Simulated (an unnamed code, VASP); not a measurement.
## ZrS2 in two plane-wave programs

One calculation is typed for both programs; each brings its own data sets and cutoff. How far apart do they land? The cell is taken from a series of runs on this material, whose earlier steps may have relaxed or scaled it; both programs get it as it stands.

Main program and level: unnamed code; plane waves, with VASP 6.6.1 beside it; zone-centre phonons at LDA.

## Step 1: Starting point

Symmetry: P-3m1, No. 164, trigonal system. The conventional cell has a = 3.597 Å, b = 3.597 Å, c = 5.638 Å, α = 90.00°, β = 90.00°, γ = 120.00°. Nearest to Zr lie 6 S at 2.53 Å. Nearest to S lie 3 Zr at 2.53 Å. Farther neighbours and most contacts between anions are not listed.

Structure file:

```xyz
3
Lattice="3.5966 0.0000 0.0000 -1.7983 3.1148 0.0000 0.0000 0.0000 5.6381" Properties=species:S:1:pos:R:3 pbc="T T T"
Zr    0.0000    0.0000    0.0000
S     1.7983    1.0383    4.1858
S     0.0000    2.0765    1.4523
```

## Step 2: VASP: zone-centre phonons, LDA

Second derivatives magnify differences that forces hide, and they need a tight electronic threshold.

Lines of VASP's logs that name or quote its potential files are left out.

Input file INCAR:

```
SYSTEM = ZrS2
PREC = Accurate
ENCUT = 400
EDIFF = 1E-08
NELM = 100
ISMEAR = 0
SIGMA = 0.01
LREAL = .FALSE.
ALGO = Normal
GGA = PW92
NBANDS = 18
LASPH = .TRUE.
LORBIT = 11
LWAVE = .FALSE.
LCHARG = .FALSE.
KPAR = 2
ISIF = 2
IBRION = 8
LEPSILON = .TRUE.
```

Input file POSCAR:

```
ZrS2
1.0
    3.5966048044      0.0000000000      0.0000000000
   -1.7983024022      3.1147511279      0.0000000000
    0.0000000000      0.0000000000      5.6381055781
Zr S
1 2
Direct
    0.0000000000      0.0000000000      0.0000000000
    0.6666666700      0.3333333300      0.7424126878
    0.3333333300      0.6666666700      0.2575873122
```

Input file KPOINTS:

```
Automatic mesh
0
Gamma
7 7 4
0 0 0
```

Potentials, in the order of the species: Zr_sv and S (LDA family, release 64).

Command:

```sh
> mpirun -np 2 vasp_std
```

Numbers of over 12 decimals in the logs are rounded to 6 here.

What it wrote:

```text
[banner, memory and clock lines left out]
running    2 mpi-ranks, on    1 nodes
 distrk:  each k-point on    1 cores,    2 groups
 distr:  one band on    1 cores,    1 groups

 POSCAR found type information on POSCAR ZrS
 POSCAR found :  2 types and       3 ions
|                                                                             |
|               ----> ADVICE to this user running VASP <----                  |
|                                                                             |
|     You enforced a specific xc type in the INCAR file but a different       |
|     [... a line on the potential file left out ...]
|     I HOPE YOU KNOW WHAT YOU ARE DOING!                                     |
|                                                                             |

 LDA part: xc-table for (Slater(with rela. corr.)+PW92), standard interpolation
 POSCAR, INCAR and KPOINTS ok, starting setup
 FFT: planning ... GRIDC
 FFT: planning ... GRID_SOFT
 FFT: planning ... GRID
 WAVECAR not read
 entering main loop
       N       E                     dE             d eps       ncg     rms          rms(c)
DAV:   1     0.139658389379E+03    0.13966E+03   -0.10657E+04  1008   0.102E+03
DAV:   2    -0.174658574257E+02   -0.15712E+03   -0.15416E+03  1306   0.266E+02
DAV:   3    -0.251798288534E+02   -0.77140E+01   -0.76889E+01  1700   0.539E+01
DAV:   4    -0.253226685300E+02   -0.14284E+00   -0.14273E+00  1400   0.673E+00
DAV:   5    -0.253260255330E+02   -0.33570E-02   -0.33566E-02  1544   0.865E-01    0.176E+01
DAV:   6    -0.234812326798E+02    0.18448E+01   -0.61480E+00  1170   0.140E+01    0.841E+00
DAV:   7    -0.233914406824E+02    0.89792E-01   -0.57859E-01  1412   0.422E+00    0.387E+00
DAV:   8    -0.233856457734E+02    0.57949E-02   -0.85019E-02  1322   0.168E+00    0.721E-01
DAV:   9    -0.233839719068E+02    0.16739E-02   -0.10216E-02  1144   0.694E-01    0.449E-01
DAV:  10    -0.233840497077E+02   -0.77801E-04   -0.18277E-03  1336   0.317E-01    0.310E-01
DAV:  11    -0.233839882514E+02    0.61456E-04   -0.13151E-04  1270   0.916E-02    0.593E-02
DAV:  12    -0.233839886847E+02   -0.43335E-06   -0.28807E-05  1252   0.346E-02    0.272E-02
DAV:  13    -0.233839874516E+02    0.12331E-05   -0.66975E-06  1136   0.149E-02    0.794E-03
DAV:  14    -0.233839874358E+02    0.15766E-07   -0.26939E-07  1500   0.292E-03    0.253E-03
DAV:  15    -0.233839874246E+02    0.11189E-07   -0.23548E-08  1014   0.930E-04    0.783E-04
DAV:  16    -0.233839874249E+02   -0.27808E-09   -0.76982E-09   682   0.508E-04
   1 F= -.23383987E+02 E0= -.23383987E+02  d E =-.579759E-20
 Linear response reoptimize wavefunctions to high precision
DAV:   1    -0.233839874249E+02   -0.26603E-10   -0.10210E-09   764   0.214E-04
DAV:   2    -0.233839874249E+02   -0.68212E-11   -0.15796E-10   622   0.783E-05
 Linear response G [H, r] |phi>, progress :
  Direction:   1
       N       E                     dE             d eps       ncg     rms
RMM:   1    -0.931399669623E+02   -0.93140E+02    0.69330E+02  2144   0.164E+02
RMM:   2    -0.899587960491E+02    0.31812E+01   -0.33928E+01  1933   0.314E+01
RMM:   3    -0.917533977738E+02   -0.17946E+01   -0.10881E+01  2396   0.112E+01
RMM:   4    -0.921192622856E+02   -0.36586E+00   -0.31968E+00  2484   0.535E+00
RMM:   5    -0.921942719067E+02   -0.75010E-01   -0.64483E-01  2509   0.228E+00
RMM:   6    -0.922094878413E+02   -0.15216E-01   -0.12493E-01  2541   0.971E-01
RMM:   7    -0.922129978656E+02   -0.35100E-02   -0.29939E-02  2554   0.381E-01
RMM:   8    -0.922128346305E+02    0.16324E-03   -0.14724E-02  2591   0.168E-01
RMM:   9    -0.922130373836E+02   -0.20275E-03   -0.17438E-02  2590   0.772E-02
RMM:  10    -0.922130276041E+02    0.97794E-05    0.23588E-02  2611   0.385E-02
RMM:  11    -0.922130578160E+02   -0.30212E-04    0.49060E-03  2600   0.206E-02
RMM:  12    -0.922130502300E+02    0.75860E-05   -0.30501E-03  2527   0.123E-02
RMM:  13    -0.922130541416E+02   -0.39116E-05    0.50935E-03  2493   0.845E-03
RMM:  14    -0.922130515051E+02    0.26365E-05    0.10893E-04  2422   0.648E-03
RMM:  15    -0.922130533057E+02   -0.18006E-05    0.19730E-04  2378   0.554E-03
RMM:  16    -0.922130511863E+02    0.21194E-05   -0.35243E-04  2278   0.506E-03
RMM:  17    -0.922130517295E+02   -0.54322E-06   -0.64169E-05  2199   0.483E-03
RMM:  18    -0.922130503026E+02    0.14269E-05   -0.13077E-04  2096   0.471E-03
RMM:  19    -0.922130525644E+02   -0.22618E-05    0.81277E-06  2002   0.466E-03
 Linear response G [H, r] |phi>, progress :
  Direction:   2
       N       E                     dE             d eps       ncg     rms
RMM:   1    -0.903934633423E+02   -0.90393E+02    0.73261E+02  2182   0.165E+02
RMM:   2    -0.930669681113E+02   -0.26735E+01   -0.38923E+01  1973   0.321E+01
RMM:   3    -0.947636324938E+02   -0.16967E+01   -0.11561E+01  2417   0.114E+01
[...]
RMM:  18    -0.259249566057E+01    0.10365E-06   -0.29533E-06  3651   0.374E-04    0.308E-06
 change of polarisation eV/A/(eV/A) component  2 :    -1.148     5.005     0.000
 dielectric tensor                  component  2 :    -3.290    15.339     0.000
 Linear response to external field, progress :
  Direction:   3
       N       E                     dE             d eps       ncg     rms          rms(c)
RMM:   1    -0.154391975244E+01   -0.15439E+01   -0.88375E+00  2322   0.547E+00
[...]
RMM:  11    -0.657935996539E+00   -0.20054E-06   -0.56625E-06  5758   0.403E-03    0.263E-04
RMM:  12    -0.657935503728E+00    0.49281E-06   -0.49314E-06  5576   0.316E-03    0.292E-04
RMM:  13    -0.657935455225E+00    0.48503E-07   -0.35819E-06  5635   0.260E-03    0.378E-04
RMM:  14    -0.657935141484E+00    0.31374E-06   -0.31755E-06  5419   0.220E-03    0.447E-04
RMM:  15    -0.657935145334E+00   -0.38494E-08   -0.24157E-06  5719   0.186E-03    0.479E-04
RMM:  16    -0.657935320461E+00   -0.17513E-06   -0.21078E-06  5206   0.162E-03    0.474E-04
RMM:  17    -0.657935224332E+00    0.96129E-07   -0.17943E-06  5315   0.141E-03    0.515E-04
 first order change of Fermi-energy   0.88339E-01
 force on displaced ion       1 direction 1 :  -3.600   0.000   0.000
 Born effective charge ion    1 direction 1 :   7.580   0.000   0.000
 Linear response progress:
  Degree of freedom:   2/  4
       N       E                     dE             d eps       ncg     rms          rms(c)
RMM:   1    -0.788844066310E+00   -0.78884E+00    0.31187E+00  1147   0.148E+01
RMM:   2    -0.738327593985E+00    0.50516E-01   -0.17503E-01  1618   0.254E+00    0.234E-01
RMM:   3    -0.741080469845E+00   -0.27529E-02   -0.43581E-02  1985   0.782E-01    0.117E-01
RMM:   4    -0.744284251452E+00   -0.32038E-02   -0.12149E-02  2302   0.280E-01    0.938E-02
RMM:   5    -0.744532424025E+00   -0.24817E-03   -0.19081E-04  2345   0.629E-02    0.500E-02
RMM:   6    -0.744581844485E+00   -0.49420E-04   -0.56701E-05  2230   0.340E-02    0.606E-03
RMM:   7    -0.744569822783E+00    0.12022E-04   -0.15615E-05  2462   0.142E-02    0.312E-03
RMM:   8    -0.744555019766E+00    0.14803E-04   -0.67071E-06  2586   0.877E-03    0.123E-03
RMM:   9    -0.744562515891E+00   -0.74961E-05   -0.54432E-06  2419   0.453E-03    0.255E-04
RMM:  10    -0.744560336609E+00    0.21793E-05   -0.33420E-06  2593   0.273E-03    0.182E-04
RMM:  11    -0.744559593719E+00    0.74289E-06   -0.79927E-06  2573   0.191E-03    0.797E-05
RMM:  12    -0.744558769008E+00    0.82471E-06   -0.12512E-07  2604   0.141E-03    0.589E-05
RMM:  13    -0.744558111958E+00    0.65705E-06   -0.12450E-06  2575   0.111E-03    0.334E-05
RMM:  14    -0.744557418071E+00    0.69389E-06   -0.16557E-07  2544   0.903E-04    0.292E-05
RMM:  15    -0.744557752201E+00   -0.33413E-06    0.57581E-08  2541   0.752E-04    0.387E-05
RMM:  16    -0.744557508527E+00    0.24367E-06   -0.75401E-07  2589   0.633E-04    0.343E-05
 first order change of Fermi-energy  -0.38847E+00
 force on displaced ion       1 direction 3 :   0.000   0.000 -14.759
 Born effective charge ion    1 direction 3 :  -0.000   0.000   2.298
 Linear response progress:
  Degree of freedom:   3/  4
       N       E                     dE             d eps       ncg     rms          rms(c)
RMM:   1    -0.115460796403E+00   -0.11546E+00   -0.12708E-01  9182   0.177E+00
RMM:   2    -0.102491628019E+00    0.12969E-01   -0.10491E-02  7047   0.521E-01    0.137E-01
RMM:   3    -0.102982862289E+00   -0.49123E-03   -0.11914E-03  7415   0.175E-01    0.672E-02
RMM:   4    -0.103529828486E+00   -0.54697E-03   -0.45819E-04  7462   0.935E-02    0.185E-02
RMM:   5    -0.103539244541E+00   -0.94161E-05   -0.12612E-04  8611   0.364E-02    0.130E-02
RMM:   6    -0.103542742311E+00   -0.34978E-05   -0.85082E-05  8834   0.152E-02    0.413E-03
RMM:   7    -0.103553214050E+00   -0.10472E-04   -0.19766E-05  8809   0.667E-03    0.233E-03
RMM:   8    -0.103561577376E+00   -0.83633E-05   -0.11651E-05  8899   0.346E-03    0.551E-04
RMM:   9    -0.103557860249E+00    0.37171E-05   -0.21777E-06  9090   0.163E-03    0.365E-04
RMM:  10    -0.103559183762E+00   -0.13235E-05   -0.83857E-06  9099   0.881E-04    0.119E-04
RMM:  11    -0.103559539742E+00   -0.35598E-06   -0.72447E-07  9477   0.483E-04    0.699E-05
RMM:  12    -0.103559693622E+00   -0.15388E-06   -0.18883E-06  8953   0.293E-04    0.103E-05
RMM:  13    -0.103559704564E+00   -0.10942E-07   -0.58621E-07  9450   0.200E-04    0.105E-05
RMM:  14    -0.103559748492E+00   -0.43927E-07   -0.57534E-07  9228   0.156E-04    0.454E-06
RMM:  15    -0.103559757063E+00   -0.85710E-08   -0.22502E-07  9479   0.132E-04    0.326E-06
RMM:  16    -0.103559755747E+00    0.13154E-08   -0.13521E-07  9177   0.120E-04    0.244E-06
RMM:  17    -0.103559757627E+00   -0.18795E-08   -0.70192E-08  9116   0.114E-04    0.788E-07
 first order change of Fermi-energy  -0.81958E-01
 force on displaced ion       2 direction 1 :  -4.702  -0.002  -0.002
 Born effective charge ion    2 direction 1 :  -3.939   0.000   0.000
 Linear response progress:
  Degree of freedom:   4/  4
       N       E                     dE             d eps       ncg     rms          rms(c)
RMM:   1    -0.136227737020E+00   -0.13623E+00   -0.12068E-01  2525   0.176E+00
RMM:   2    -0.121916490538E+00    0.14311E-01   -0.10441E-02  1907   0.513E-01    0.242E-01
RMM:   3    -0.122224106966E+00   -0.30762E-03   -0.12335E-03  1974   0.177E-01    0.141E-01
RMM:   4    -0.122478820487E+00   -0.25471E-03   -0.27416E-04  2127   0.706E-02    0.618E-02
RMM:   5    -0.122634392606E+00   -0.15557E-03   -0.67597E-05  2212   0.358E-02    0.136E-02
RMM:   6    -0.122607555888E+00    0.26837E-04   -0.17369E-05  2308   0.156E-02    0.639E-03
RMM:   7    -0.122597721746E+00    0.98341E-05   -0.95973E-06  2341   0.774E-03    0.251E-03
RMM:   8    -0.122601515181E+00   -0.37934E-05   -0.15382E-05  2402   0.342E-03    0.919E-04
RMM:   9    -0.122602462369E+00   -0.94719E-06   -0.37843E-06  2411   0.160E-03    0.400E-04
RMM:  10    -0.122603780502E+00   -0.13181E-05    0.64636E-06  2386   0.948E-04    0.247E-04
RMM:  11    -0.122603205805E+00    0.57470E-06   -0.62207E-07  2453   0.515E-04    0.828E-05
RMM:  12    -0.122603279226E+00   -0.73421E-07   -0.29859E-07  2453   0.291E-04    0.534E-05
RMM:  13    -0.122603311258E+00   -0.32032E-07   -0.14080E-07  2554   0.191E-04    0.217E-05
RMM:  14    -0.122603305972E+00    0.52855E-08   -0.23780E-07  2420   0.140E-04    0.796E-06
RMM:  15    -0.122603334664E+00   -0.28692E-07    0.13246E-07  2492   0.121E-04    0.273E-06
RMM:  16    -0.122603336234E+00   -0.15699E-08   -0.17610E-07  2437   0.110E-04    0.213E-06
RMM:  17    -0.122603341154E+00   -0.49196E-08   -0.21680E-09  2278   0.105E-04    0.876E-07
 first order change of Fermi-energy   0.14141E+01
 force on displaced ion       2 direction 3 :   0.000  -0.000  -9.778
 Born effective charge ion    2 direction 3 :   0.000   0.000  -1.154
 Born effective charges drift removed
 Linear response finished
```

## A fault in the set-up: too coarse a k mesh for the dielectric tensor

The dielectric tensor of VASP's phonon run in step 2 comes from a 7×7×4 mesh. It converges far more slowly with the k mesh than the energy does, because the transitions with the least energy weigh most and often lie in a small part of the zone. VASP doesn't warn of that, so only denser meshes can show it.

The rerun has a denser mesh (without the modes, to save time). Changes to INCAR:

```diff
-KPAR = 2
+KPAR = 8
-IBRION = 8
```

KPOINTS:

```
Automatic mesh
0
Gamma
21 21 12
0 0 0
```

KPAR shares the k points among the ranks. The runs of the test:

| run | k mesh | ε∞ xx | Born charge zz of the first S (e) |
| --- | --- | --- | --- |
| first run | 7×7×4 | 15.339 | -1.148 |
| the same again | 7×7×4 | 15.339 | -1.148 |
| test | 11×11×6 | 13.544 | -1.124 |
| test | 14×14×8 | 13.296 | -1.123 |
| rerun | 21×21×12 | 13.222 | -1.123 |

The last two rows agree within 0.074 in ε∞ and 0.001 e, so these results are converged in this setting to about that. The first run was on 2 MPI ranks of Intel Xeon 6975P-C (Granite Rapids), shared host. The new runs used another build of VASP 6.6.1, on 8 MPI ranks of AMD EPYC (Zen 3) in a virtual machine, shared host.

ε∞ xx goes from 15.339 to 13.222 (-13.8 %). These values supersede the first ones. Other numbers and conclusions above still rest on the first settings, and may be off too.

(Part 1 of 3 ends here.)

[Lines on the potential files, build, host, timing and source positions are cut from VASP's logs without a mark.]

[Logs are printed without paths, hosts, clocks, repeated set-up lines and the standing remarks that a program may print on its own settings, such as how far it seeks lower states.]

[Hosts, paths, dates, database ids (printed as entryN), source tags and the programs' standing remarks are cut or masked in the printed files.]
